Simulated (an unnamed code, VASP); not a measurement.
# SnTeSe: VASP beside the unnamed code

One calculation is typed for both programs; each brings its own data sets. How far apart do they land? The cell is taken from a series of runs on this material, whose earlier steps may have relaxed, scaled, displaced or heated it; both programs get it as it stands.

Program: the unnamed code. Level of theory: plane waves, with VASP 6.6.1 beside it; PBE. Results are calculated unless marked as measured.

### 1. Starting point

The cell holds 3 atoms: 1 Sn, 1 Se and 1 Te. Its edges and angles: a = 3.993 Å, b = 4.143 Å, c = 30.000 Å, α = 90.0°, β = 90.0°, γ = 118.8°. Vacuum lies along c.

### 2. The unnamed code: zone-centre phonons, PBE

The unnamed code runs on its PAW soft_1 files.

Second derivatives magnify differences that forces hide, and they need a tight electronic threshold.

Contents of input.yaml:

```yaml
crystal:
  lattice:
    - [3.9926122787, 0.0, 0.0]
    - [-1.9963061393, 3.6305888438, 0.0]
    - [0.0, 0.0, 30.0]
  atoms:
    - { symbol: Sn, position: [-0.0033417326, -0.0066834653, 0.3350741946] }
    - { symbol: Se, position: [0.3335586389, 0.6671172778, 0.3862865004] }
    - { symbol: Te, position: [0.6697830937, 0.3395661874, 0.2753059715] }
  periodic: [true, true, false]
kpoints:
  mp_grid: { grid: [12, 12, 1] }
hamiltonian:
  xc: pbe
  pseudopotentials: { kind: paw, paw: { folder: soft_1 } }
scf:
  occupations: { method: methfessel_paxton, width: 0.2 }
output:
  eigenvalues: true
phonons:
  method: dfpt
```

On the command line:

```sh
> dft run input.yaml --threads 8 --pin off --max-ram 16384MiB --backend cpu --events-out ev --progress --plain --runs-dir out
```

Numbers of over 12 decimals in the logs are rounded to 6 here.

Output:

```text
zone centre: on kpoints.mp_grid the ground state, and the responses unless they are solved on pairs of k-points, stand on 43 of the mesh's 144 k-points, reduced under 2 symmetry operations, with k and −k counted as one. Each operation leaves every solved displacement unchanged or reverses it
Engine: dft, x86_64-unknown-linux-gnu
Pseudopotentials: kind: paw
Pseudopotential: Sn, paw, valence charge 14, recommended cutoff 420 eV (normal), soft_1/Sn.paw
Pseudopotential: Se, paw, valence charge 16, recommended cutoff 420 eV (normal), soft_1/Se.paw
Pseudopotential: Te, paw, valence charge 16, recommended cutoff 420 eV (normal), soft_1/Te.paw
Functional definition: PBE
  parameter kappa = 0.804
  parameter beta = 0.066725
  exchange = pbe_x(kappa = kappa, mu = beta*pi^2/3)
  correlation = pbe_c(beta = beta)
Crystal: 3 atoms, lattice volume = 434.866 Å³
Basis set: ecut = 420 eV, 8459 PW (Γ), exchange–correlation on 60×60×432 points (8 copies of the dense FFT grid, shifted against one another)
Bands: 28, of which v1, the nominal top of the filled ones, is band 23 counted from 1 (22 counted from 0)
Symmetry: 2 space group operations
k-points: 43 of 144 (time reversal used)
Non-local potential: Sn, projectors of the file, l = 0: 2, l = 1: 2, l = 2: 2, l = 3: 1
Non-local potential: Se, projectors of the file, l = 0: 2, l = 1: 2, l = 2: 3, l = 3: 1
Non-local potential: Te, projectors of the file, l = 0: 2, l = 1: 2, l = 2: 2, l = 3: 1
PAW form: soft (Blöchl's): semilocal exchange-correlation on the pseudo side does not see the compensation charge
PAW one-centre angular grid: Sn, 590 points (default); XC on 64 Gauss nodes
PAW one-centre angular grid: Se, 590 points (default); XC on 64 Gauss nodes
PAW one-centre angular grid: Te, 590 points (default); XC on 64 Gauss nodes
Initial density: superposition of atomic densities (neutral atoms: chi_scale 0, normalization atom)
Initial wavefunctions: pseudopotential atomic-orbital guess
Functional: x = pbe(κ = 0.804, μ = 0.219515), c = pbe(β = 0.066725)
iter 1 solved again at ethr=2.11e-3 eV; its pass at ethr=3.10e-3 eV (dr2=9.72e-1 eV) is discarded
SCF iter   1: F=—  HF=-18474.126365 eV  |F-HF|=—  |Δ(HF+E_count)|=         —  Δρ=1.10e-2  dr2=9.83e-1  ethr=2.11e-3  ⟨swp⟩=1.1  Hψ=9373  notcnv=0
preconditioner: auto → LDOS  [metal: Δε(μ)=0.062 eV  Ē_g=8.865 eV  σ=0.200 eV  W_gap=0.26  n_scr=50 (ndim 8)  ℏωp=7.1 eV  f_vac=0.756  D(μ)=0.69/eV (n_scr^D=4)  β→1.0]
SCF iter   2: F=—  HF=-18474.134883 eV  |F-HF|=—  |Δ(HF+E_count)|=   8.52e-3  S|Δr|=    0.00e0  Δρ=8.43e-3  dr2=1.60e0  ethr=2.11e-3  ⟨swp⟩=4.2  Hψ=3045  notcnv=0  defer=8
SCF iter   3: F=—  HF=-18473.926097 eV  |F-HF|=—  |Δ(HF+E_count)|=   2.09e-1  S|Δr|=    0.00e0  Δρ=1.79e-3  dr2=9.99e-2  ethr=2.11e-3  ⟨swp⟩=3.4  Hψ=2142  notcnv=0  defer=14
SCF iter   4: F=—  HF=-18473.918361 eV  |F-HF|=—  |Δ(HF+E_count)|=   7.74e-3  S|Δr|=    0.00e0  Δρ=6.00e-4  dr2=2.62e-3  ethr=2.17e-4  ⟨swp⟩=2.3  Hψ=1797  notcnv=0  defer=14
SCF iter   5: F=—  HF=-18473.917680 eV  |F-HF|=—  |Δ(HF+E_count)|=   6.81e-4  S|Δr|=    0.00e0  Δρ=1.37e-4  dr2=1.09e-4  ethr=5.69e-6  ⟨swp⟩=3.3  Hψ=2333  notcnv=0  defer=14
SCF iter   6: F=—  HF=-18473.917743 eV  |F-HF|=—  |Δ(HF+E_count)|=   6.33e-5  S|Δr|=    0.00e0  Δρ=4.42e-5  dr2=1.77e-5  ethr=2.38e-7  ⟨swp⟩=3.2  Hψ=2234  notcnv=0  defer=14
SCF iter   7: F=—  HF=-18473.917748 eV  |F-HF|=—  |Δ(HF+E_count)|=   5.20e-6  S|Δr|=    0.00e0  Δρ=1.29e-5  dr2=7.85e-7  ethr=3.84e-8  ⟨swp⟩=3.3  Hψ=2393  notcnv=0  defer=14
SCF iter   8: F=—  HF=-18473.917743 eV  |F-HF|=—  |Δ(HF+E_count)|=   4.74e-6  S|Δr|=    0.00e0  Δρ=5.30e-6  dr2=2.77e-7  ethr=1.71e-9  ⟨swp⟩=3.1  Hψ=2374  notcnv=0  defer=14
SCF iter   9: F=—  HF=-18473.917743 eV  |F-HF|=—  |Δ(HF+E_count)|=   6.18e-9  S|Δr|=    0.00e0  Δρ=1.39e-6  dr2=8.44e-9  ethr=6.03e-10  ⟨swp⟩=2.8  Hψ=2044  notcnv=0  defer=14
SCF iter  10: F=—  HF=-18473.917743 eV  |F-HF|=—  |Δ(HF+E_count)|=   3.85e-8  S|Δr|=    0.00e0  Δρ=4.57e-7  dr2=1.52e-9  ethr=1.84e-11  ⟨swp⟩=3.0  Hψ=2513  notcnv=0  defer=14
SCF iter  11: F=—  HF=-18473.917743 eV  |F-HF|=—  |Δ(HF+E_count)|=   2.88e-9  S|Δr|=    0.00e0  Δρ=1.18e-7  dr2=4.44e-11  ethr=3.30e-12  ⟨swp⟩=3.0  Hψ=2387  notcnv=0  defer=14
SCF iter  12: F=-18473.917743 eV  HF=-18473.917743 eV  |F-HF|=3.42e-10  |Δ(HF+E_count)|=   1.54e-9  S|Δr|=    0.00e0  Δρ=3.14e-8  dr2=2.52e-12  ethr=1.00e-12  ⟨swp⟩=17.3  Hψ=8424  notcnv=0
SCF 1 converged in 12 iterations: F = -18473.917743 eV  dr2 = 2.52e-12
  greatest PAW one-centre occupation: 1.000 electrons in one spin orbital (limit 2), on the Se atom at site 1 (counted from 0), in its partial waves of l = 2
DFPT response loops at Γ: preconditioner auto → none (partly filled bands, converged f_vac=0.761); β = 0.50; Broyden in place of MSR1
SCF converged after 12 iterations
Stability not checked: this state was not tested for a lower state beside it, because cold or Methfessel-Paxton smearing, or corrected tetrahedra, fill the levels in a way that the test cannot read (fill_not_monotonic; see scf.lower_state_search)
Free energy (F): -18473.917743 eV
Harris-Foulkes:  -18473.917743 eV  (|F-HF|=3.42e-10)
Internal energy: -18473.919577 eV  (E = F + TS)
E sigma→0 (E₀):  -18473.918202 eV
Entropy (-TS):   0.001834 eV (0.611 meV/atom)
Fermi energy:    -5.419438 eV
--- Per-component energies (eV) ---
  E_band       = -1376.757714
  E_kinetic    = 448.137151
  E_local      = -82188.154779  (includes V_loc(G=0)·N_el)
  E_nonlocal   = -143.481957
  E_hartree    = 40843.294520
  E_xc         = -331.082073
  E_vxc        = -269.456610  (∫ρ·V_xc dr)
  E_paw        = -11172.456747  (= ΣΔE_a)
  E_vpaw       = -910.390566  (= ΣTr[D̂ρ^β])
  E_aug_tail   = 0.000021  (compensation charges beyond the density's cutoff)
  E_ewald      = 34069.824287
  E_smearing   = 0.001834  (= −TS)
  E_closure    = 0.000000  (closes the sum)
  Σ components = -18473.917743   (vs F -18473.917743, Δ=0.00e0)
--- Band table (eV; the first three rows and the last of 43) ---
  k-point 0: bands = [... 19 lower, -6.5318, -6.5274, -5.6841, -5.2992, -4.8710, -3.0001, -2.0137 (-2.0137°), -1.7596, ... 1 higher]
  k-point 1: bands = [... 19 lower, -6.6565, -6.6397, -6.0581, -5.3223, -4.5255, -2.5370, -2.1247, -1.6267, ... 1 higher]
  k-point 2: bands = [... 19 lower, -6.9449, -6.8988, -6.4697, -5.3979, -4.1932, -2.3779, -1.4911 (-1.4911°), -1.3000, ... 1 higher]
  k-point 42: bands = [... 19 lower, -8.8224, -7.9000, -6.8035, -6.1820, -4.5243, -1.6487, -0.8439, -0.6045, ... 1 higher]
  ° read free of the cell's end (the report's vacuum.weakly_bound_levels)
--- Phonons (Γ-DFPT): 9 representative perturbations + reference, on 43 of 144 k-points (Σ response iterations 33) ---
  k mesh reduced under 2 symmetry operations, with k and −k counted as one. Each operation leaves every solved displacement unchanged or reverses it
  ASR residual: 1.614e-4 → 0.000e0 eV/Å²; symmetrization residual: 1.521e-5 eV/Å²
  ASR residual per site (eV/Å²): 1.61e-4 7.11e-5 6.93e-5
  Γ frequencies (cm⁻¹): 0.00 0.00 0.00 73.52 80.83 101.90 118.47 132.13 201.68
  non-analytic LO–TO correction: not included (Born effective charges unavailable; polar crystals: no LO–TO splitting at Γ)
```

Elapsed: 54 s, on 8 threads of AMD EPYC 7B13 (Zen 3), shared host; peak memory 2.4 GiB.

In the SCF lines HF is the Harris–Foulkes energy and dr2 the Hartree energy of the density residual, in eV; the loop may stop once dr2 is under the threshold and the program's other checks hold. Hψ counts applications of the Hamiltonian.

(Part 1 of 2 ends here.)

[Lines on the potential files, build, host, timing and source positions are cut from VASP's logs without a mark.]

[Logs are printed without paths, hosts, clocks, repeated set-up lines and the standing remarks that a program may print on its own settings, such as how far it seeks lower states.]

[Hosts, paths, dates, database ids (printed as entryN), source tags and the programs' standing remarks are cut or masked in the printed files.]

[VASP runs that did not converge can be left out without a line of their own.]
